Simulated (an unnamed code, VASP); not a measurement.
# CuSi53C54 (Cu_Si) in two plane-wave programs

One calculation is typed for both programs; each brings its own data sets. How far apart do they land? The structure shown is the start of the unnamed-code relaxation below; VASP solves that cell, so the two are compared at the walk's first step.

Method: plane waves, with VASP 6.6.1 beside it; r2SCAN, in the unnamed code.

In doubt: warnings of the run leave room for a lower electronic state (step 2), so energies may not be the lowest and differences between runs may mislead.

## Step 1: The starting structure

The cell holds 108 atoms: 53 Si, 54 C and 1 Cu. Its edges and angles: a = 9.236 Å, b = 9.236 Å, c = 15.108 Å, α = 90.0°, β = 90.0°, γ = 120.0°. It derives from SiC (SiC (P6_3mc)). Nearest the centre at fractional (0.667, 0.667, 0.500): Cu108 at 0.05 Å, C103 at 1.86 Å, C82 at 1.89 Å, C106 at 1.90 Å, C88 at 1.91 Å, Si35 at 3.05 Å, Si5 at 3.05 Å, Si33 at 3.06 Å. The cell carries charge −1.

## Step 2: unnamed code: relaxation, r2SCAN

The unnamed code runs on its PAW soft_1 files.

The two programs are compared at the cell with which this relaxation starts, whose forces are those of its first step.

The input, input.yaml:

```yaml
crystal:
  lattice:
    - [3.07866498, 0.0, 0.0]
    - [-1.53933249, 2.66620208, 0.0]
    - [0.0, 0.0, 15.1078644]
  atoms:
    - { symbol: Si, position: [0.33333333, 0.66666667, 0.8329854] }
    - { symbol: Si, position: [0.66666667, 0.33333333, 0.3329854] }
    - { symbol: Si, position: [0.66666667, 0.33333333, 0.66650102] }
    - { symbol: Si, position: [0.33333333, 0.66666667, 0.16650102] }
    - { symbol: Si, position: [0.0, 0.0, 0.49972248] }
    - { symbol: Si, position: [0.0, 0.0, 0.99972248] }
    - { symbol: C, position: [0.0, 0.0, 0.87436694] }
    - { symbol: C, position: [0.0, 0.0, 0.37436694] }
    - { symbol: C, position: [0.33333333, 0.66666667, 0.70799668] }
    - { symbol: C, position: [0.66666667, 0.33333333, 0.20799668] }
    - { symbol: C, position: [0.66666667, 0.33333333, 0.54152848] }
    - { symbol: C, position: [0.33333333, 0.66666667, 0.04152848] }
  supercell: [3, 3, 1]
  defects: [{ substitution: { at: 100, symbol: Cu } }]
total_charge: -1
basis:
  ecutwfc: 500
  xc_grid: 2
hamiltonian:
  xc: r2scan
  pseudopotentials: { kind: paw, paw: { folder: soft_1 } }
kpoints:
  mp_grid: { grid: [1, 1, 1], shift: [0.25, 0.25, 0.25] }
scf:
  occupations: { method: fixed }
  max_iter: 60
output:
  forces: true
  charged_corrections:
    epsilon: [7.09, 7.09, 7.35]
    static_epsilon: [10.43, 10.43, 10.95]
relax:
  f_tol: 0.02
  max_steps: 80
  random_displacement: { amplitude: 0.05, seed: 5331 }
checkpoint:
  write: "../qm1.relax.run"
  compress: false
  write_wavefunctions: true
  write_every: 100000
```

Run with:

```bash
$ dft run input.yaml --threads 4 --pin off --max-ram 15073MiB --backend cpu --events-out ev --progress --plain --runs-dir out
```

Numbers of over 12 decimals in the logs are rounded to 6 here.

What it wrote:

```text
Engine: dft, aarch64-unknown-linux-gnu
Pseudopotentials: kind: paw
Pseudopotential: Si, paw, valence charge 4, recommended cutoff 500 eV (meta_gga), soft_1/Si.paw
Pseudopotential: C, paw, valence charge 4, recommended cutoff 500 eV (meta_gga), soft_1/C.paw
Pseudopotential: Cu, paw, valence charge 19, recommended cutoff 500 eV (meta_gga), soft_1/Cu.paw
Functional definition: r2SCAN
  parameter k0 = 0.174
  parameter k1 = 0.065
  parameter a1 = 4.9479
  exchange = r2scan_x(k0 = k0, k1 = k1, a1 = a1)
  correlation = r2scan_c
Crystal: 108 atoms, lattice volume = 1116.095 Å³
Basis set: ecut = 500 eV, 28399 PW (Γ), exchange–correlation on 144×144×240 points (8 copies of the dense FFT grid, shifted against one another)
Bands: 332, of which v1, the nominal top of the filled ones, is band 224 counted from 1 (223 counted from 0)
Symmetry: 1 space group operations
k-points: 1
Non-local potential: Si, projectors of the file, l = 0: 2, l = 1: 2, l = 2: 1
Non-local potential: C, projectors of the file, l = 0: 2, l = 1: 2, l = 2: 1
Non-local potential: Cu, projectors of the file, l = 0: 3, l = 1: 2, l = 2: 3, l = 3: 1
PAW form: soft (Blöchl's): semilocal exchange-correlation on the pseudo side does not see the compensation charge
PAW frozen core: Si, regenerated for the run's functional (the file was generated under x = pbe(κ = 0.804, μ = 0.219515), c = pbe(β = 0.066725))
PAW frozen core: C, regenerated for the run's functional (the file was generated under x = pbe(κ = 0.804, μ = 0.219515), c = pbe(β = 0.066725))
PAW frozen core: Cu, regenerated for the run's functional (the file was generated under x = pbe(κ = 0.804, μ = 0.219515), c = pbe(β = 0.066725))
PAW one-centre angular grid: Si, 302 points (default); XC on 160 Gauss nodes
PAW one-centre angular grid: C, 302 points (default); XC on 219 of its mesh's 2255 points in the sphere
PAW one-centre angular grid: Cu, 590 points (default); XC on 160 Gauss nodes
Initial density: superposition of atomic densities (chi_scale 0.1, normalization cell, long waves kept (reshape's long-wave potential 0.15 eV rms))
Initial wavefunctions: pseudopotential atomic-orbital guess
Functional: x = r2scan, c = r2scan; τ floored in thin density (d = 2e-4 eV/Å³)
SCF iter   1: F=—  HF=-54166.376165 eV  |F-HF|=—  |Δ(HF+E_count)|=         —  Δρ=1.39e-1  dr2=2.54e2  dr2_τ=2.77e1  ethr=3.10e-3  ⟨swp⟩=5.0  Hψ=1132  notcnv=0  defer=105
preconditioner: auto → Resta (q_TF=auto, 2.343 Å⁻¹)  ε∞=4.0  [insulator: Δε(μ)=0.075 eV  Ē_g=13.500 eV  n_scr=244 (ndim 8)  ℏωp=23.3 eV  f_vac=0.000  ε∞_Penn≈4.0]
SCF iter   2: F=—  HF=-54111.497372 eV  |F-HF|=—  |Δ(HF+E_count)|=    5.49e1  Δρ=7.03e-2  dr2=4.47e1  dr2_τ=3.19e0  ethr=3.10e-3  ⟨swp⟩=4.0  Hψ=735  notcnv=0  defer=104
SCF iter   3: F=—  HF=-54124.760526 eV  |F-HF|=—  |Δ(HF+E_count)|=    1.33e1  Δρ=2.63e-1  dr2=7.83e2  dr2_τ=3.08e0  ethr=3.10e-3  ⟨swp⟩=7.0  Hψ=1169  notcnv=0  defer=102  recentre
SCF iter   4: F=—  HF=-54111.224827 eV  |F-HF|=—  |Δ(HF+E_count)|=    1.35e1  Δρ=5.05e-2  dr2=2.77e1  dr2_τ=4.28e-1  ethr=3.10e-3  ⟨swp⟩=4.0  Hψ=794  notcnv=0  defer=104
SCF iter   5: F=—  HF=-54110.125211 eV  |F-HF|=—  |Δ(HF+E_count)|=    1.10e0  Δρ=3.77e-2  dr2=1.52e1  dr2_τ=1.88e-1  ethr=3.10e-3  ⟨swp⟩=2.0  Hψ=470  notcnv=0  defer=104
SCF iter   6: F=—  HF=-54109.550132 eV  |F-HF|=—  |Δ(HF+E_count)|=   5.75e-1  Δρ=2.83e-2  dr2=1.03e1  dr2_τ=7.87e-2  ethr=3.10e-3  ⟨swp⟩=2.0  Hψ=341  notcnv=0  defer=102
SCF iter   7: F=—  HF=-54108.753122 eV  |F-HF|=—  |Δ(HF+E_count)|=   7.97e-1  Δρ=1.44e-2  dr2=3.26e0  dr2_τ=5.06e-2  ethr=2.30e-3  ⟨swp⟩=2.0  Hψ=233  notcnv=0  defer=106
SCF iter   8: F=—  HF=-54108.532295 eV  |F-HF|=—  |Δ(HF+E_count)|=   2.21e-1  Δρ=9.78e-3  dr2=1.47e0  dr2_τ=1.44e-2  ethr=7.27e-4  ⟨swp⟩=2.0  Hψ=342  notcnv=0  defer=106
SCF iter   9: F=—  HF=-54108.440920 eV  |F-HF|=—  |Δ(HF+E_count)|=   9.14e-2  Δρ=7.23e-3  dr2=8.10e-1  dr2_τ=2.87e-3  ethr=3.29e-4  ⟨swp⟩=2.0  Hψ=232  notcnv=0  defer=103
SCF iter  10: F=—  HF=-54108.351524 eV  |F-HF|=—  |Δ(HF+E_count)|=   8.94e-2  Δρ=4.22e-3  dr2=2.53e-1  dr2_τ=5.17e-3  ethr=1.81e-4  ⟨swp⟩=3.0  Hψ=293  notcnv=0  defer=106
SCF iter  11: F=—  HF=-54108.345321 eV  |F-HF|=—  |Δ(HF+E_count)|=   6.20e-3  Δρ=6.47e-3  dr2=5.56e-1  dr2_τ=1.18e-2  ethr=5.65e-5  ⟨swp⟩=3.0  Hψ=352  notcnv=0  defer=106
SCF iter  12: F=—  HF=-54108.335312 eV  |F-HF|=—  |Δ(HF+E_count)|=   1.00e-2  Δρ=2.09e-3  dr2=3.54e-2  dr2_τ=3.77e-3  ethr=5.65e-5  ⟨swp⟩=2.0  Hψ=231  notcnv=0  defer=105
SCF iter  13: F=—  HF=-54108.333383 eV  |F-HF|=—  |Δ(HF+E_count)|=   1.93e-3  Δρ=8.79e-4  dr2=5.30e-3  dr2_τ=1.80e-4  ethr=7.90e-6  ⟨swp⟩=2.0  Hψ=236  notcnv=0  defer=106
SCF iter  14: F=—  HF=-54108.333927 eV  |F-HF|=—  |Δ(HF+E_count)|=   5.44e-4  Δρ=1.92e-3  dr2=4.96e-2  dr2_τ=1.04e-3  ethr=1.18e-6  ⟨swp⟩=2.0  Hψ=455  notcnv=0  defer=105  recentre
[...]
- { symbol: Si, position: [0.221754, 0.112006, 0.665529] }
    - { symbol: Si, position: [0.111981, 0.221910, 0.166780] }
    - { symbol: Si, position: [0.0011683, 0.00258153, 0.499193] }
    - { symbol: Si, position: [0.0011153, -0.000208578, 0.999794] }
    - { symbol: C, position: [0.000750128, 0.00016415, 0.874814] }
    - { symbol: C, position: [0.000995604, 0.000849222, 0.373675] }
    - { symbol: C, position: [0.110910, 0.222946, 0.708184] }
    - { symbol: C, position: [0.223207, 0.110717, 0.207511] }
    - { symbol: C, position: [0.221555, 0.112259, 0.541051] }
    - { symbol: C, position: [0.111820, 0.222175, 0.041750] }
    - { symbol: Si, position: [0.111155, 0.555902, 0.832529] }
    - { symbol: Si, position: [0.223168, 0.444569, 0.333537] }
    - { symbol: Si, position: [0.221342, 0.445348, 0.666230] }
    - { symbol: Si, position: [0.111943, 0.555326, 0.166691] }
    - { symbol: Si, position: [-0.00176301, 0.335549, 0.499809] }
    - { symbol: Si, position: [0.000814867, 0.333158, 0.999642] }
    - { symbol: C, position: [0.000569232, 0.333356, 0.874438] }
    - { symbol: C, position: [-0.000100308, 0.333960, 0.374337] }
    - { symbol: C, position: [0.110066, 0.556296, 0.707903] }
    - { symbol: C, position: [0.222846, 0.444449, 0.208173] }
    - { symbol: C, position: [0.219789, 0.443995, 0.541709] }
    - { symbol: C, position: [0.111673, 0.555468, 0.041621] }
    - { symbol: Si, position: [0.111649, 0.889436, 0.832753] }
    - { symbol: Si, position: [0.224246, 0.777595, 0.333633] }
    - { symbol: Si, position: [0.221749, 0.779388, 0.666500] }
    - { symbol: Si, position: [0.112923, 0.888611, 0.166008] }
    - { symbol: Si, position: [-0.00216791, 0.670483, 0.498771] }
    - { symbol: Si, position: [0.000706025, 0.666457, 0.999330] }
    - { symbol: C, position: [0.000125705, 0.666578, 0.874154] }
    - { symbol: C, position: [0.00194505, 0.667501, 0.373785] }
    - { symbol: C, position: [0.110819, 0.890095, 0.708501] }
    - { symbol: C, position: [0.223778, 0.777599, 0.208227] }
    - { symbol: C, position: [0.222145, 0.778707, 0.541649] }
    - { symbol: C, position: [0.112516, 0.888758, 0.041219] }
    - { symbol: Si, position: [0.444581, 0.222401, 0.832794] }
    - { symbol: Si, position: [0.556295, 0.109633, 0.333651] }
    - { symbol: Si, position: [0.554456, 0.112031, 0.666484] }
    - { symbol: Si, position: [0.445327, 0.221030, 0.166036] }
    - { symbol: Si, position: [0.332609, 0.00118279, 0.499957] }
    - { symbol: Si, position: [0.334395, -0.000320001, 0.999703] }
    - { symbol: C, position: [0.333775, 0.000408786, 0.875245] }
    - { symbol: C, position: [0.333673, 0.000209397, 0.374399] }
    - { symbol: C, position: [0.443721, 0.222964, 0.708508] }
    - { symbol: C, position: [0.556326, 0.110156, 0.208239] }
    - { symbol: C, position: [0.555123, 0.111653, 0.541611] }
    - { symbol: C, position: [0.445307, 0.221590, 0.041217] }
    - { symbol: Si, position: [0.444208, 0.555605, 0.833058] }
    - { symbol: Si, position: [0.556486, 0.443806, 0.332155] }
[...]
- { symbol: Si, position: [0.778499, 0.555508, 0.166324] }
    - { symbol: Si, position: [0.663405, 0.336018, 0.498792] }
    - { symbol: Si, position: [0.667599, 0.333342, 0.999329] }
[...]
- { symbol: C, position: [0.886775, 0.447105, 0.540946] }
    - { symbol: C, position: [0.778574, 0.555506, 0.041263] }
    - { symbol: Si, position: [0.778352, 0.889711, 0.833039] }
    - { symbol: Si, position: [0.890170, 0.777428, 0.332107] }
    - { symbol: Si, position: [0.887436, 0.781028, 0.664524] }
    - { symbol: Si, position: [0.779276, 0.888357, 0.166733] }
    - { symbol: Cu, position: [0.665837, 0.668005, 0.499184] }
    - { symbol: Si, position: [0.667496, 0.666523, 0.999600] }
    - { symbol: C, position: [0.667054, 0.666901, 0.874515] }
    - { symbol: C, position: [0.671780, 0.662146, 0.367386] }
    - { symbol: C, position: [0.777521, 0.891021, 0.709066] }
    - { symbol: C, position: [0.892209, 0.778805, 0.206525] }
    - { symbol: C, position: [0.901966, 0.792242, 0.541972] }
    - { symbol: C, position: [0.778641, 0.888898, 0.041619] }
```

It took 10 min on 4 threads of Arm Neoverse V2, shared host; peak memory 3.1 GiB.

## Step 3: VASP: single point, r2SCAN, start cell

The same cell, functional and mesh now go to VASP, with its own data sets.

Lines of VASP's logs that name or quote its potential files are left out.

The input, INCAR:

```
SYSTEM = CuSi53C54
PREC = Accurate
ENCUT = 580
EDIFF = 1E-06
NELM = 120
ISMEAR = 0
SIGMA = 0.01
LREAL = Auto
ALGO = Normal
METAGGA = R2SCAN
LASPH = .TRUE.
NELECT = 440
NBANDS = 296
LORBIT = 11
LWAVE = .FALSE.
LCHARG = .FALSE.
ISIF = 2
ISYM = 0
GGA_COMPAT = .FALSE.
EFERMI = MIDGAP
LMIXTAU = .TRUE.
NCORE = 2
```

The input, POSCAR:

```
CuSi53C54
1.0
    9.2359949282      0.0000000000      0.0000000000
   -4.6179974641      7.9986062370      0.0000000000
    0.0000000000      0.0000000000     15.1078644027
Si C Cu
53 54 1
Direct
    0.1097754339      0.2246623908      0.8356012911
    0.2195516351      0.1113850305      0.3358113275
[... 2 atom lines left out ...]
    0.9947953781      0.9995565477      0.4984503964
[... 2 atom lines left out ...]
    0.2176463037      0.4438300742      0.3349946667
    0.2170833743      0.4448932595      0.6661183031
[... 5 atom lines left out ...]
    0.2281256857      0.7802474350      0.6654534176
[... 1 atom line left out ...]
    0.0043628364      0.6697000504      0.5020347547
[... 8 atom lines left out ...]
    0.5599085369      0.4443420384      0.3349091483
    0.5584772376      0.4413220123      0.6656587412
[... 1 atom line left out ...]
    0.3297261306      0.3323440261      0.4970657533
[... 2 atom lines left out ...]
    0.5548849408      0.7759970695      0.3298158408
    0.5614014109      0.7789033258      0.6660927535
[... 1 atom line left out ...]
    0.3378295117      0.6698528270      0.5019490378
[... 2 atom lines left out ...]
    0.8865508833      0.1111881212      0.3359587341
    0.8937744242      0.1101780703      0.6665625751
[... 1 atom line left out ...]
    0.6707177959      0.0027148480      0.5022075124
[... 2 atom lines left out ...]
    0.8827594362      0.4418654820      0.3335632930
    0.8861596417      0.4460788410      0.6688470144
[... 1 atom line left out ...]
    0.6707613428      0.3353915570      0.5022231334
[... 2 atom lines left out ...]
    0.8945531939      0.7788316883      0.3321032587
    0.8907950013      0.7759406847      0.6691515578
[... 3 atom lines left out ...]
    0.0054056423      0.0054210695      0.3743369578
[... 2 atom lines left out ...]
    0.2231864826      0.1128961688      0.5446998848
[... 5 atom lines left out ...]
    0.2194716276      0.4479131606      0.5417790220
[... 2 atom lines left out ...]
    0.9994449924      0.6645477778      0.3712686221
    0.1102218138      0.8937694628      0.7076320461
[... 1 atom line left out ...]
    0.2260882073      0.7801389161      0.5441160167
[... 3 atom lines left out ...]
    0.4490954374      0.2229245880      0.7060205675
[... 1 atom line left out ...]
    0.5521204447      0.1081634693      0.5388676244
[... 2 atom lines left out ...]
    0.3380823226      0.3391700903      0.3739780057
    0.4454692458      0.5509993703      0.7069684844
    0.5500773800      0.4436284141      0.2069201786
    0.5551709637      0.4462077385      0.5446078136
[... 2 atom lines left out ...]
    0.3344247120      0.6626655748      0.3760677782
    0.4411727985      0.8846860053      0.7103397088
    0.5608250951      0.7832134517      0.2075090110
    0.5549754462      0.7813727561      0.5392442494
[... 2 atom lines left out ...]
    0.6691581861      0.9963634914      0.3749187078
[... 2 atom lines left out ...]
    0.8836295975      0.1108446864      0.5404736753
[... 2 atom lines left out ...]
    0.6614094794      0.3335024779      0.3738371519
    0.7780126433      0.5513309281      0.7060240095
[... 1 atom line left out ...]
    0.8874474751      0.4390211114      0.5400773917
[... 2 atom lines left out ...]
    0.6652686697      0.6622940101      0.3766824250
    0.7801487363      0.8913282875      0.7050319434
    0.8836917811      0.7761212161      0.2062500640
    0.8911977300      0.7739325848      0.5411865491
[... 1 atom line left out ...]
    0.6618607069      0.6622141212      0.5014279847
```

The input, KPOINTS:

```
Points of the shifted mesh
1
Reciprocal
 0.2500000000  0.2500000000  0.2500000000 1
```

PAW data sets: Si, C and Cu (PBE family, release 64).

Run with:

```bash
$ mpirun -np 8 vasp_std
```

What it wrote:

```text
[banner, memory and clock lines left out]
running    8 mpi-ranks, on    1 nodes
[...]
|                                                                             |
|               ----> ADVICE to this user running VASP <----                  |
|                                                                             |
|     You enforced a specific xc type in the INCAR file but a different       |
|     [... a line on the potential file left out ...]
|     I HOPE YOU KNOW WHAT YOU ARE DOING!                                     |
|                                                                             |

 LDA part: xc-table for (None), standard interpolation
 POSCAR, INCAR and KPOINTS ok, starting setup
[...]
entering main loop
       N       E                     dE             d eps       ncg     rms          rms(c)
DAV:   1     0.184662270235E+04    0.18466E+04   -0.21552E+05   592   0.154E+03
DAV:   2    -0.907116441409E+03   -0.27537E+04   -0.25295E+04   688   0.302E+02
DAV:   3    -0.118339488611E+04   -0.27628E+03   -0.26793E+03   728   0.959E+01
DAV:   4    -0.119999447135E+04   -0.16600E+02   -0.16513E+02   928   0.281E+01
DAV:   5    -0.120019453137E+04   -0.20006E+00   -0.19939E+00   720   0.262E+00BRMIX: very serious problems
 the old and the new charge density differ
 old charge density:   439.00000 new  440.00000
    0.730E+01
DAV:   6    -0.110819145925E+04    0.92003E+02   -0.54499E+02   896   0.992E+01    0.439E+01
DAV:   7    -0.107348759613E+04    0.34704E+02   -0.19048E+02   912   0.470E+01    0.238E+01
DAV:   8    -0.106344256910E+04    0.10045E+02   -0.24113E+01   792   0.807E+00    0.106E+01
DAV:   9    -0.103484842169E+04    0.28594E+02   -0.74059E+00   888   0.158E+01    0.495E+00
[...]
DAV:  77    -0.103154327110E+04    0.14198E-03   -0.29045E-05   832   0.265E-02    0.506E-01
DAV:  78    -0.103154317958E+04    0.91522E-04   -0.30387E-06   456   0.744E-03    0.500E-01
DAV:  79    -0.103154317940E+04    0.18338E-06   -0.12158E-06   320   0.353E-03
   1 F= -.10315432E+04 E0= -.10315424E+04  d E =-.147764E-02
```

OUTCAR, selected parts (step 3):

```text
  FREE ENERGIE OF THE ION-ELECTRON SYSTEM (eV)
  ---------------------------------------------------
  free  energy   TOTEN  =     -1031.5431793952 eV

  energy  without entropy=    -1031.5417017564  energy(sigma->0) =    -1031.54244058
```

The run ends at a pressure of 2.47 GPa, with forces up to 3.8 eV/Å.

## Step 4: Differences

Known differences besides the potentials themselves: VASP keeps PBE cores, the unnamed code makes them for the functional; fixed occupations in the unnamed code, narrow Gaussian smearing in VASP; the cutoff is 500 eV in the unnamed code and 580 eV in VASP (PREC = Accurate, projectors in real space). Total energies have different zeros and are not compared.

Forces on 9 of the 108 atoms, those with the largest forces and the largest differences (eV/Å; atoms numbered as in POSCAR):

```csv
atom,"unnamed code x, y, z","VASP x, y, z"
Si32,"1.408, -0.721, 1.836","1.471, -0.773, 1.858"
Si34,"1.006, 1.393, -1.772","0.997, 1.384, -1.760"
Si51,"-0.522, 0.013, -2.333","-0.522, 0.044, -2.349"
C63,"-1.269, 1.904, 0.823","-1.266, 1.895, 0.820"
C82,"0.380, -3.080, 0.458","0.269, -3.028, 0.570"
C88,"-1.415, 0.918, 1.192","-1.392, 0.821, 1.505"
C103,"-0.258, 2.017, -3.056","-0.154, 1.869, -3.320"
C106,"1.255, 1.416, 1.301","1.221, 1.454, 1.447"
Cu108,"0.535, 0.396, -0.268","0.596, 0.462, -0.543"
```

The forces differ by 38 meV/Å r.m.s., which is 4.2 % of the r.m.s. force of 0.911 eV/Å (both taken over all components). VASP's last cycles still show a density residual of 5e-02, so its state may not be settled. The cell carries a charge of -1 e against a uniform background, so its pressure also hangs on how the neutralising background is counted, and in a defect's cell a gap may be the spacing between its levels.

## Step 5: Results

* r.m.s. force difference (single point, r2SCAN, start cell): 4.2 % of the r.m.s. force

In words: The r.m.s. force difference is 4.2 % of the r.m.s. force (single point, r2SCAN, start cell), beyond the 3 % picked in this series as the mark of a large difference. The data sets hold unlike numbers of valence electrons (448 in the unnamed code and 440 in VASP), so part of the differences may come from the potentials. What causes the difference of the single point, r2SCAN, start cell pair stays open here. VASP runs on this material, other cells and data sets included, that failed, so that no pair exists: single point, r2SCAN (timeout). Such differences can come from data sets, numerical settings and the points named under the comparisons, not from the functional's error against experiment.

## Rerun: the electronic cycle stopped too early

The electronic cycle of VASP's single point in step 3 ended like this:

```text
DAV:  77    -0.103154327110E+04    0.14198E-03   -0.29045E-05   832   0.265E-02    0.506E-01
DAV:  78    -0.103154317958E+04    0.91522E-04   -0.30387E-06   456   0.744E-03    0.500E-01
DAV:  79    -0.103154317940E+04    0.18338E-06   -0.12158E-06   320   0.353E-03
```

It met EDIFF = 1e-06 eV while the density's residual, rms(c) in the last column, was still 0.05. EDIFF only tests the change in energy from one step to the next, and that can pause while the density is still moving.

The rerun has a tighter EDIFF. Gentler mixing helps it to converge. Changes to INCAR:

```diff
-EDIFF = 1E-06
+EDIFF = 1E-08
-NELM = 120
+NELM = 500
+AMIN = 0.01
+AMIX = 0.1
+BMIX = 1
```

VASP rounds the bands to 304 for these ranks. Started by `mpirun -np 32 vasp_std`, it ends with:

```text
DAV: 482    -0.103154281635E+04    0.16284E-07   -0.71696E-08   608   0.873E-04    0.252E-03
DAV: 483    -0.103154281632E+04    0.35347E-07   -0.12443E-07   544   0.577E-04    0.127E-03
DAV: 484    -0.103154281633E+04   -0.70431E-08   -0.73490E-08   352   0.521E-04
   1 F= -.10315428E+04 E0= -.10315412E+04  d E =-.323194E-02
```

Before and after:

| run | EDIFF (eV) | last rms(c) | energy (eV) | pressure (GPa) | largest force (eV/Å) |
| --- | --- | --- | --- | --- | --- |
| first run | 1e-06 | 5.0e-02 | -1031.5424 | 2.47 | 3.813 |
| rerun | 1e-08 | 1.3e-04 | -1031.5412 | 2.43 | 3.655 |

The first run was on 8 MPI ranks of AMD EPYC 7R43 (Zen 3), shared host. The rerun used another build of VASP 6.6.1, on 32 MPI ranks of AMD EPYC (Zen 4) in a virtual machine, shared host.

The largest force goes from 3.813 to 3.655 eV/Å (-4.1 %). Single force components change by up to 0.283 eV/Å. The new values replace the first ones. The other numbers above are still those of the first settings.

The r.m.s. difference from the unnamed code's forces goes from 38 to 17 meV/Å.

[Lines on the potential files, build, host, timing and source positions are cut from VASP's logs without a mark.]

[Logs are printed without paths, hosts, clocks, repeated set-up lines and the standing remarks that a program may print on its own settings, such as how far it seeks lower states.]

[Hosts, paths, dates, database ids (printed as entryN), source tags and the programs' standing remarks are cut or masked in the printed files.]

[VASP runs that did not converge can be left out without a line of their own.]
